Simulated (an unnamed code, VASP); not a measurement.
**SnTeSe in two plane-wave programs**

Aim: how closely do two programs agree when they are given the same cell, functional and k mesh? The cell is taken from a series of runs on this material, whose earlier steps may have relaxed, scaled, displaced or heated it; both programs get it as it stands.

Method: plane waves, with VASP 6.6.1 beside it; PBE, in the unnamed code.

## Step 1: The starting structure

The cell holds 3 atoms: 1 Sn, 1 Se and 1 Te. Its edges and angles: a = 3.993 Å, b = 3.993 Å, c = 30.000 Å, α = 90.0°, β = 90.0°, γ = 120.0°. Vacuum lies along c.

## Step 2: VASP: zone-centre phonons, PBE

Second derivatives magnify differences that forces hide, and they need a tight electronic threshold.

Lines of VASP's logs that name or quote its potential files are left out.

INCAR

```
SYSTEM = SnTeSe
PREC = Accurate
ENCUT = 500
EDIFF = 1E-08
NELM = 120
ISMEAR = 1
SIGMA = 0.2
LREAL = .FALSE.
ALGO = Normal
GGA = PE
NBANDS = 19
LORBIT = 11
LWAVE = .FALSE.
LCHARG = .FALSE.
ISIF = 2
LDIPOL = .TRUE.
IDIPOL = 3
DIPOL = 0.5 0.5 0.332
LVHAR = .TRUE.
IBRION = 8
LASPH = .TRUE.
GGA_COMPAT = .FALSE.
NELMDL = -8
KPAR = 2
```

POSCAR

```
SnTeSe
1.0
    3.9926122787      0.0000000000      0.0000000000
   -1.9963061393      3.4577036608      0.0000000000
    0.0000000000      0.0000000000     30.0000000000
Sn Se Te
1 1 1
Direct
    0.0000000000      0.0000000000      0.3352935155
    0.3333333333      0.6666666667      0.3873331726
    0.6666666667      0.3333333333      0.2740399784
```

KPOINTS

```
Automatic mesh
0
Gamma
12 12 1
0 0 0
```

The projector-augmented-wave data sets are Sn_d, Se and Te (PBE family, release 64).

Run with:

```console
mpirun -np 2 vasp_std
```

Numbers of over 12 decimals in the logs are rounded to 6 here.

Log:

```text
[banner, memory and clock lines left out]
running    2 mpi-ranks, on    1 nodes
 distrk:  each k-point on    1 cores,    2 groups
 distr:  one band on    1 cores,    1 groups

 POSCAR found type information on POSCAR SnSeTe
 POSCAR found :  3 types and       3 ions
 LDA part: xc-table for (Slater+PW92), standard interpolation
 POSCAR, INCAR and KPOINTS ok, starting setup
 FFT: planning ... GRIDC
 FFT: planning ... GRID_SOFT
 FFT: planning ... GRID
 WAVECAR not read
 entering main loop
       N       E                     dE             d eps       ncg     rms          rms(c)
DAV:   1     0.167553140717E+03    0.16755E+03   -0.99361E+03   874   0.968E+02
DAV:   2     0.735226099656E+01   -0.16020E+03   -0.15673E+03   970   0.209E+02
DAV:   3    -0.107210704697E+02   -0.18073E+02   -0.18013E+02   971   0.815E+01
DAV:   4    -0.111878554836E+02   -0.46679E+00   -0.46587E+00   985   0.158E+01
DAV:   5    -0.112002837947E+02   -0.12428E-01   -0.12428E-01  1061   0.239E+00
DAV:   6    -0.112004050355E+02   -0.12124E-03   -0.12124E-03  1045   0.216E-01
DAV:   7    -0.112004099212E+02   -0.48857E-05   -0.48852E-05  1091   0.395E-02
DAV:   8    -0.112004099990E+02   -0.77754E-07   -0.77743E-07  1058   0.491E-03    0.575E+00
DAV:   9    -0.110237585504E+02    0.17665E+00   -0.61510E-01   952   0.624E+00    0.347E+00
DAV:  10    -0.110257054633E+02   -0.19469E-02   -0.39641E-01   829   0.351E+00    0.954E-01
DAV:  11    -0.110125038783E+02    0.13202E-01   -0.14908E-01   857   0.177E+00    0.331E-01
DAV:  12    -0.110112783798E+02    0.12255E-02   -0.79120E-03   853   0.697E-01    0.218E-01
DAV:  13    -0.110113114913E+02   -0.33111E-04   -0.28459E-03   902   0.236E-01    0.987E-02
DAV:  14    -0.110112605367E+02    0.50955E-04   -0.11643E-03   925   0.161E-01    0.395E-02
[...]
DAV:  24    -0.110114917757E+02   -0.22809E-05   -0.31905E-08   818   0.622E-04    0.517E-04
DAV:  25    -0.110114929332E+02   -0.11575E-05   -0.21875E-08   778   0.527E-04    0.221E-04
DAV:  26    -0.110114937058E+02   -0.77261E-06   -0.48774E-09   771   0.252E-04    0.128E-04
DAV:  27    -0.110114939895E+02   -0.28369E-06   -0.82459E-10   731   0.154E-04    0.154E-04
DAV:  28    -0.110114942055E+02   -0.21600E-06   -0.10259E-09   746   0.134E-04    0.930E-05
DAV:  29    -0.110114942708E+02   -0.65286E-07    0.70374E-10   803   0.111E-04    0.614E-05
DAV:  30    -0.110114942879E+02   -0.17174E-07    0.12096E-09   738   0.442E-05    0.297E-05
DAV:  31    -0.110114942922E+02   -0.42569E-08    0.12962E-09   568   0.185E-05
   1 F= -.11011494E+02 E0= -.11011061E+02  d E =-.130001E-02
 Linear response reoptimize wavefunctions to high precision
DAV:   1    -0.110114942966E+02   -0.44051E-08    0.12707E-09   709   0.227E-05
DAV:   2    -0.110114942966E+02    0.18190E-10    0.13028E-09   609   0.736E-06
DAV:   3    -0.110114942966E+02    0.00000E+00    0.13060E-09   502   0.332E-06
 Linear response DOF=           6
 Linear response progress:
  Degree of freedom:   1/  6
       N       E                     dE             d eps       ncg     rms          rms(c)
RMM:   1    -0.209824933500E+00   -0.20982E+00    0.62978E-01  3327   0.126E+01
RMM:   2    -0.215261345103E+00   -0.54364E-02   -0.14362E-02  5099   0.870E-01    0.772E-02
RMM:   3    -0.215177566818E+00    0.83778E-04   -0.12165E-03  5574   0.240E-01    0.404E-02
RMM:   4    -0.214963790555E+00    0.21378E-03   -0.12141E-04  5712   0.770E-02    0.197E-02
RMM:   5    -0.214848067263E+00    0.11572E-03   -0.20962E-05  5514   0.323E-02    0.502E-03
RMM:   6    -0.214848219874E+00   -0.15261E-06   -0.50053E-06  6262   0.123E-02    0.268E-03
RMM:   7    -0.214856153853E+00   -0.79340E-05   -0.15826E-06  6042   0.479E-03    0.249E-04
RMM:   8    -0.214855963404E+00    0.19045E-06   -0.23333E-07  6356   0.197E-03    0.259E-04
RMM:   9    -0.214857484525E+00   -0.15211E-05   -0.93415E-08  6120   0.874E-04    0.419E-05
RMM:  10    -0.214857479260E+00    0.52646E-08   -0.10011E-07  6536   0.397E-04    0.142E-05
RMM:  11    -0.214857411998E+00    0.67261E-07   -0.55595E-08  6345   0.195E-04    0.114E-05
RMM:  12    -0.214857402874E+00    0.91243E-08   -0.66738E-08  6357   0.994E-05    0.419E-06
 first order change of Fermi-energy  -0.35301E-04
 force on displaced ion       1 direction 1 :  -3.282  -0.000  -0.000
 Linear response progress:
  Degree of freedom:   2/  6
       N       E                     dE             d eps       ncg     rms          rms(c)
RMM:   1    -0.237126863145E+00   -0.23713E+00    0.11526E+00   883   0.130E+01
RMM:   2    -0.263450525475E+00   -0.26324E-01   -0.34744E-02  1454   0.114E+00    0.540E-01
RMM:   3    -0.239774067955E+00    0.23676E-01   -0.38916E-02  1522   0.744E-01    0.420E-01
RMM:   4    -0.230050695680E+00    0.97234E-02   -0.51418E-03  1443   0.344E-01    0.960E-02
RMM:   5    -0.229235269789E+00    0.81543E-03   -0.20933E-03  1570   0.185E-01    0.549E-02
RMM:   6    -0.229215116008E+00    0.20154E-04   -0.13840E-04  1574   0.600E-02    0.458E-02
RMM:   7    -0.229114446944E+00    0.10067E-03   -0.12911E-04  1405   0.484E-02    0.193E-02
RMM:   8    -0.229124220777E+00   -0.97738E-05   -0.16041E-05  1605   0.195E-02    0.661E-03
RMM:   9    -0.229162860411E+00   -0.38640E-04   -0.35023E-06  1438   0.102E-02    0.355E-03
RMM:  10    -0.229188734558E+00   -0.25874E-04   -0.61913E-06  1413   0.760E-03    0.147E-03
[...]
RMM:   7    -0.800678370192E-01   -0.50210E-05   -0.14864E-07  5799   0.120E-03    0.399E-04
RMM:   8    -0.800690634554E-01   -0.12264E-05   -0.53268E-08  5899   0.458E-04    0.672E-05
RMM:   9    -0.800690983549E-01   -0.34899E-07    0.17486E-07  6308   0.151E-04    0.347E-05
RMM:  10    -0.800689946094E-01    0.10375E-06    0.55482E-09  5671   0.675E-05    0.859E-06
RMM:  11    -0.800689981840E-01   -0.35745E-08   -0.55396E-09  6174   0.223E-05    0.557E-06
 first order change of Fermi-energy   0.56948E-04
 force on displaced ion       2 direction 1 :  -2.279  -0.000  -0.000
 Linear response progress:
  Degree of freedom:   4/  6
       N       E                     dE             d eps       ncg     rms          rms(c)
RMM:   1    -0.118743470402E+00   -0.11874E+00    0.50674E-02  1607   0.165E+00
RMM:   2    -0.106693752973E+00    0.12050E-01   -0.87454E-03  1421   0.442E-01    0.181E-01
RMM:   3    -0.105238991671E+00    0.14548E-02   -0.46104E-03  1382   0.253E-01    0.143E-01
RMM:   4    -0.103901061448E+00    0.13379E-02   -0.55605E-04  1293   0.115E-01    0.409E-02
RMM:   5    -0.103920600011E+00   -0.19539E-04   -0.12327E-04  1326   0.474E-02    0.200E-02
RMM:   6    -0.104027817732E+00   -0.10722E-03   -0.11111E-05  1491   0.168E-02    0.108E-02
RMM:   7    -0.104131015401E+00   -0.10320E-03   -0.93599E-06  1451   0.113E-02    0.252E-03
RMM:   8    -0.104136596486E+00   -0.55811E-05   -0.81975E-07  1451   0.338E-03    0.179E-03
RMM:   9    -0.104190219526E+00   -0.53623E-04   -0.19268E-06  1404   0.389E-03    0.109E-03
RMM:  10    -0.104204348295E+00   -0.14129E-04   -0.64576E-07  1329   0.178E-03    0.526E-04
RMM:  11    -0.104218403294E+00   -0.14055E-04   -0.88486E-07  1316   0.198E-03    0.369E-04
RMM:  12    -0.104218097661E+00    0.30563E-06   -0.35076E-07  1524   0.652E-04    0.205E-04
RMM:  13    -0.104218532308E+00   -0.43465E-06   -0.68739E-07  1355   0.927E-04    0.117E-04
RMM:  14    -0.104217641262E+00    0.89105E-06    0.12619E-07  1548   0.237E-04    0.601E-05
[...]
RMM:  18    -0.104215005410E+00    0.62821E-07    0.26196E-09  1467   0.369E-05    0.693E-06
RMM:  19    -0.104214977202E+00    0.28208E-07    0.69505E-09  1444   0.204E-05    0.296E-06
RMM:  20    -0.104215048272E+00   -0.71070E-07    0.13565E-09  1383   0.101E-05    0.145E-06
RMM:  21    -0.104215151210E+00   -0.10294E-06    0.14207E-09  1318   0.832E-06    0.157E-06
RMM:  22    -0.104215251684E+00   -0.10047E-06   -0.74054E-09  1338   0.500E-06    0.806E-07
RMM:  23    -0.104215292961E+00   -0.41277E-07   -0.32458E-09  1181   0.341E-06    0.785E-07
RMM:  24    -0.104215305340E+00   -0.12378E-07    0.80980E-10  1040   0.277E-06    0.262E-07
RMM:  25    -0.104215309773E+00   -0.44335E-08   -0.20459E-09   859   0.209E-06    0.903E-08
 first order change of Fermi-energy  -0.56519E+00
 force on displaced ion       2 direction 3 :  -0.000   0.000  -8.495
 Linear response progress:
  Degree of freedom:   5/  6
       N       E                     dE             d eps       ncg     rms          rms(c)
RMM:   1    -0.436294480218E-01   -0.43629E-01    0.30859E-02  6337   0.885E-01
RMM:   2    -0.433701999998E-01    0.25925E-03   -0.20249E-03  4977   0.235E-01    0.589E-02
RMM:   3    -0.434898148912E-01   -0.11961E-03   -0.14073E-04  5479   0.693E-02    0.405E-02
RMM:   4    -0.436067689737E-01   -0.11695E-03   -0.18194E-05  5591   0.271E-02    0.137E-02
RMM:   5    -0.436638844415E-01   -0.57115E-04   -0.24126E-06  5710   0.105E-02    0.278E-03
RMM:   6    -0.436646599705E-01   -0.77553E-06   -0.25232E-07  5628   0.372E-03    0.450E-04
RMM:   7    -0.436660151147E-01   -0.13551E-05   -0.66910E-08  5885   0.102E-03    0.224E-04
RMM:   8    -0.436665611574E-01   -0.54604E-06   -0.80580E-08  5820   0.352E-04    0.621E-05
RMM:   9    -0.436666482046E-01   -0.87047E-07    0.14002E-07  6222   0.120E-04    0.308E-05
RMM:  10    -0.436666358411E-01    0.12364E-07    0.35237E-08  5921   0.427E-05    0.117E-05
RMM:  11    -0.436666343156E-01    0.15255E-08   -0.16348E-08  5498   0.228E-05    0.286E-06
 first order change of Fermi-energy  -0.32282E-04
 force on displaced ion       3 direction 1 :  -1.813  -0.000   0.000
 Linear response progress:
  Degree of freedom:   6/  6
       N       E                     dE             d eps       ncg     rms          rms(c)
RMM:   1    -0.811777483447E-01   -0.81178E-01    0.42236E-02  1605   0.138E+00
RMM:   2    -0.714059882121E-01    0.97718E-02   -0.83252E-03  1453   0.431E-01    0.193E-01
RMM:   3    -0.708176791026E-01    0.58831E-03   -0.55551E-03  1422   0.280E-01    0.164E-01
RMM:   4    -0.689221065827E-01    0.18956E-02   -0.68237E-04  1292   0.117E-01    0.584E-02
RMM:   5    -0.689360269038E-01   -0.13920E-04   -0.14678E-04  1398   0.528E-02    0.233E-02
RMM:   6    -0.690022841007E-01   -0.66257E-04   -0.10422E-05  1486   0.172E-02    0.134E-02
RMM:   7    -0.691037445044E-01   -0.10146E-03   -0.62005E-06  1343   0.107E-02    0.257E-03
RMM:   8    -0.691147038139E-01   -0.10959E-04   -0.11206E-06  1480   0.437E-03    0.167E-03
RMM:   9    -0.691638042741E-01   -0.49100E-04   -0.14351E-06  1369   0.355E-03    0.895E-04
RMM:  10    -0.691789967340E-01   -0.15192E-04   -0.50210E-07  1413   0.167E-03    0.601E-04
RMM:  11    -0.691934812241E-01   -0.14484E-04   -0.86839E-07  1312   0.199E-03    0.246E-04
RMM:  12    -0.691942347560E-01   -0.75353E-06    0.18190E-07  1504   0.669E-04    0.207E-04
RMM:  13    -0.691947245103E-01   -0.48975E-06   -0.24542E-08  1364   0.873E-04    0.764E-05
RMM:  14    -0.691939874126E-01    0.73710E-06   -0.33477E-07  1511   0.340E-04    0.583E-05
[...]
RMM:  18    -0.691913774586E-01    0.80307E-07   -0.34500E-08  1453   0.368E-05    0.669E-06
RMM:  19    -0.691912698911E-01    0.10757E-06   -0.26312E-08  1448   0.273E-05    0.227E-06
RMM:  20    -0.691913033728E-01   -0.33482E-07    0.23559E-08  1442   0.641E-06    0.164E-06
RMM:  21    -0.691913858240E-01   -0.82451E-07    0.74722E-09  1269   0.901E-06    0.124E-06
RMM:  22    -0.691914271472E-01   -0.41323E-07   -0.23859E-09  1293   0.342E-06    0.949E-07
RMM:  23    -0.691915210301E-01   -0.93883E-07   -0.31368E-09  1313   0.390E-06    0.454E-07
RMM:  24    -0.691915351075E-01   -0.14077E-07    0.37064E-09   886   0.157E-06    0.263E-07
RMM:  25    -0.691915496504E-01   -0.14543E-07    0.14646E-09   981   0.194E-06    0.818E-08
 first order change of Fermi-energy  -0.12469E+01
 force on displaced ion       3 direction 3 :   0.000  -0.000  -6.107
 Linear response finished
```

Hardware: 2 MPI ranks of Intel Xeon Platinum 8488C (Sapphire Rapids), shared host.

Parts of OUTCAR (step 2):

```text
ion  position               nearest neighbor table
   1  0.000  0.000  0.335-   2 2.78   2 2.78   2 2.78   3 2.95   3 2.95   3 2.95
   2  0.333  0.667  0.387-   1 2.78   1 2.78   1 2.78
   3  0.667  0.333  0.274-   1 2.95   1 2.95   1 2.95

  LATTYP: Found a hexagonal cell.
 ALAT       =     3.9926122787
 C/A-ratio  =     7.5138776084

 Subroutine GETGRP returns: Found  6 space group operations
 (whereof  6 operations were pure point group operations)

The static configuration has the point symmetry C_3v.

 Found     19 irreducible k-points:

   k-points           NKPTS =     19   k-points in BZ     NKDIM =     19   number of bands    NBANDS=     19

   dimension x,y,z NGX =    30 NGY =   30 NGZ =  224
   dimension x,y,z NGXF=    60 NGYF=   60 NGZF=  448

   ENCUT  =  500.0 eV  36.75 Ry    6.06 a.u.   7.28  7.28 54.70*2*pi/ulx,y,z

   NELECT =      26.0000    total number of electrons

 k-points in reciprocal lattice and weights: Automatic mesh
   0.00000000  0.00000000  0.00000000       0.007
   0.08333333  0.00000000  0.00000000       0.042
   0.16666667  0.00000000  0.00000000       0.042
   0.25000000  0.00000000  0.00000000       0.042
   0.33333333  0.00000000  0.00000000       0.042
   0.41666667  0.00000000  0.00000000       0.042
   0.50000000  0.00000000  0.00000000       0.021
   0.08333333  0.08333333  0.00000000       0.042
   0.16666667  0.08333333  0.00000000       0.083
[...]
0.33333333  0.25000000  0.00000000       0.083
   0.33333333  0.33333333  0.00000000       0.014

 dipolmoment           0.000000      0.000000      0.028064 electrons x Angstroem

 average (electrostatic) potential at core
       1-110.2829       2 -61.0976       3 -96.9803

  Total        0.0095382      0.0095382      0.0311092      0.0000000      0.0000000      0.0000000
  in kB        0.0368988      0.0368988      0.1203465      0.0000000      0.0000000      0.0000000
  external PRESSURE =       0.0647147 kB  Pullay stress =       0.0000000 kB

  energy-cutoff  :      500.00
  volume of cell :      414.16
      direct lattice vectors                 reciprocal lattice vectors
     3.992612279  0.000000000  0.000000000     0.250462587  0.144604642  0.000000000
    -1.996306139  3.457703661  0.000000000     0.000000000  0.289209284  0.000000000
     0.000000000  0.000000000 30.000000000     0.000000000  0.000000000  0.033333333

 POSITION                                       TOTAL-FORCE (eV/Angst)
 -----------------------------------------------------------------------------------
      0.00000      0.00000     10.05881        -0.000000     -0.000000     -0.004080
     -0.00000      2.30514     11.62000         0.000000      0.000000      0.014839
      1.99631      1.15257      8.22120        -0.000000      0.000000     -0.010759
 -----------------------------------------------------------------------------------
    total drift:                                0.000000      0.000000     -0.000814

 Eigenvectors and eigenvalues of the dynamical matrix
 ----------------------------------------------------

   1 f  =    6.076189 THz    38.177819 2PiTHz  202.679834 cm-1    25.129085 meV
             X         Y         Z           dx          dy          dz
      0.000000  0.000000 10.058805     0.000000    0.000000   -0.555413
     -0.000000  2.305136 11.619995     0.000000    0.000000    0.812699
      1.996306  1.152568  8.221199    -0.000000   -0.000000    0.176173

   2 f  =    3.794872 THz    23.843883 2PiTHz  126.583300 cm-1    15.694322 meV
             X         Y         Z           dx          dy          dz
      0.000000  0.000000 10.058805     0.000000   -0.000000    0.298207
     -0.000000  2.305136 11.619995    -0.000000    0.000000    0.392417
      1.996306  1.152568  8.221199    -0.000000    0.000000   -0.870104

   3 f  =    3.449260 THz    21.672341 2PiTHz  115.054937 cm-1    14.264988 meV
             X         Y         Z           dx          dy          dz
      0.000000  0.000000 10.058805     0.579704    0.424162   -0.000000
     -0.000000  2.305136 11.619995    -0.544891   -0.398690   -0.000000
      1.996306  1.152568  8.221199    -0.135451   -0.099108    0.000000

   4 f  =    3.449260 THz    21.672341 2PiTHz  115.054937 cm-1    14.264988 meV
             X         Y         Z           dx          dy          dz
      0.000000  0.000000 10.058805    -0.424162    0.579704   -0.000000
     -0.000000  2.305136 11.619995     0.398690   -0.544891    0.000000
      1.996306  1.152568  8.221199     0.099108   -0.135451   -0.000000

   5 f  =    2.321277 THz    14.585016 2PiTHz   77.429478 cm-1     9.600027 meV
             X         Y         Z           dx          dy          dz
      0.000000  0.000000 10.058805    -0.273547   -0.200147   -0.000000
     -0.000000  2.305136 11.619995    -0.444111   -0.324944    0.000000
      1.996306  1.152568  8.221199     0.615838    0.450593   -0.000000

   6 f  =    2.321277 THz    14.585016 2PiTHz   77.429478 cm-1     9.600027 meV
             X         Y         Z           dx          dy          dz
      0.000000  0.000000 10.058805     0.200147   -0.273547    0.000000
     -0.000000  2.305136 11.619995     0.324944   -0.444111    0.000000
      1.996306  1.152568  8.221199    -0.450593    0.615838    0.000000

   7 f/i=    0.014055 THz     0.088308 2PiTHz    0.468812 cm-1     0.058125 meV
             X         Y         Z           dx          dy          dz
      0.000000  0.000000 10.058805    -0.363493    0.486843    0.000000
     -0.000000  2.305136 11.619995    -0.293895    0.393627    0.000000
      1.996306  1.152568  8.221199    -0.373401    0.500112    0.000000

   8 f/i=    0.014055 THz     0.088308 2PiTHz    0.468812 cm-1     0.058125 meV
             X         Y         Z           dx          dy          dz
      0.000000  0.000000 10.058805    -0.486843   -0.363493    0.000000
     -0.000000  2.305136 11.619995    -0.393627   -0.293895    0.000000
      1.996306  1.152568  8.221199    -0.500112   -0.373401    0.000000

   9 f/i=    1.287086 THz     8.087003 2PiTHz   42.932583 cm-1     5.322959 meV
             X         Y         Z           dx          dy          dz
      0.000000  0.000000 10.058805    -0.000000    0.000000   -0.776266
     -0.000000  2.305136 11.619995    -0.000000    0.000000   -0.430731
      1.996306  1.152568  8.221199    -0.000000    0.000000   -0.460307

 ELASTIC MODULI CONTR FROM IONIC RELAXATION (kBar)
 Direction    XX          YY          ZZ          XY          YZ          ZX
 --------------------------------------------------------------------------------
 XX         -53.3154    -31.2854    -70.7306     -0.0000     12.0529      0.0000
 YY         -31.2854    -53.3154    -70.7306     -0.0000    -12.0529     -0.0000
 ZZ         -70.7306    -70.7306   -147.3194     -0.0000     -0.0000      0.0000
 XY          -0.0000     -0.0000     -0.0000    -11.0150     -0.0000     22.5618
 YZ          12.0529    -12.0529     -0.0000     -0.0000    -26.7706     -0.0000
 ZX           0.0000     -0.0000      0.0000     22.5618     -0.0000    -75.2608
 --------------------------------------------------------------------------------

 vacuum level on the upper side and lower side of the slab         2.396         2.028
```

Energies printed during the response cycles are not total energies of the cell.

## Going back: the dipole correction in a response run

The input of VASP's phonon run in step 2 combines linear response (IBRION = 8) with the dipole correction (LDIPOL). VASP doesn't warn of that, but in this version the combination can spoil the modes that move atoms along the normal. The modes show it: a free slab can be moved in any direction at no cost, so three of them must be zero, yet only two lie within 10 cm⁻¹ of zero.

The rerun leaves the dipole correction out. Changes to INCAR:

```diff
-LDIPOL = .TRUE.
-IDIPOL = 3
-DIPOL = 0.5 0.5 0.332
-LVHAR = .TRUE.
-KPAR = 2
+KPAR = 8
```

KPAR shares the k points among the ranks. Before and after:

| run | LDIPOL |
| --- | --- |
| first run | on |
| rerun | off |
| finite displacements | on |

The modes in cm⁻¹, with imaginary ones negative and each column sorted, so that a row need not be the same vibration throughout:

| no. | first run | rerun | finite displacements |
| --- | --- | --- | --- |
| 1 | -42.9 | -0.5 | -0.3 |
| 2 | -0.5 | -0.5 | -0.3 |
| 3 | -0.5 | -0.1 | 0.0 |
| 4 | 77.4 | 77.4 | 77.3 |
| 5 | 77.4 | 77.4 | 77.3 |
| 6 | 115.1 | 115.0 | 115.1 |
| 7 | 115.1 | 115.0 | 115.1 |
| 8 | 126.6 | 130.9 | 130.9 |
| 9 | 202.7 | 208.0 | 208.1 |

Finite displacements (IBRION = 6) are an independent check, and do work with the dipole correction. Row by row, the rerun and that check differ by at most 0.2 cm⁻¹. The first run was on 2 MPI ranks of Intel Xeon Platinum 8488C (Sapphire Rapids), shared host. The new runs used another build of VASP 6.6.1, on 8 MPI ranks of AMD EPYC (Zen 4) in a virtual machine, shared host.

Row by row, the first run and the rerun differ most at no. 1 (-42.9 against -0.5 cm⁻¹) and no. 9 (202.7 against 208.0 cm⁻¹). These values supersede the first ones. Other numbers and conclusions above still rest on the first settings, and may be off too.

(Part 1 of 2 ends here.)

[Lines on the potential files, build, host, timing and source positions are cut from VASP's logs without a mark.]

[Logs are printed without paths, hosts, clocks, repeated set-up lines and the standing remarks that a program may print on its own settings, such as how far it seeks lower states.]

[Hosts, paths, dates, database ids (printed as entryN), source tags and the programs' standing remarks are cut or masked in the printed files.]

[VASP runs that did not converge can be left out without a line of their own.]
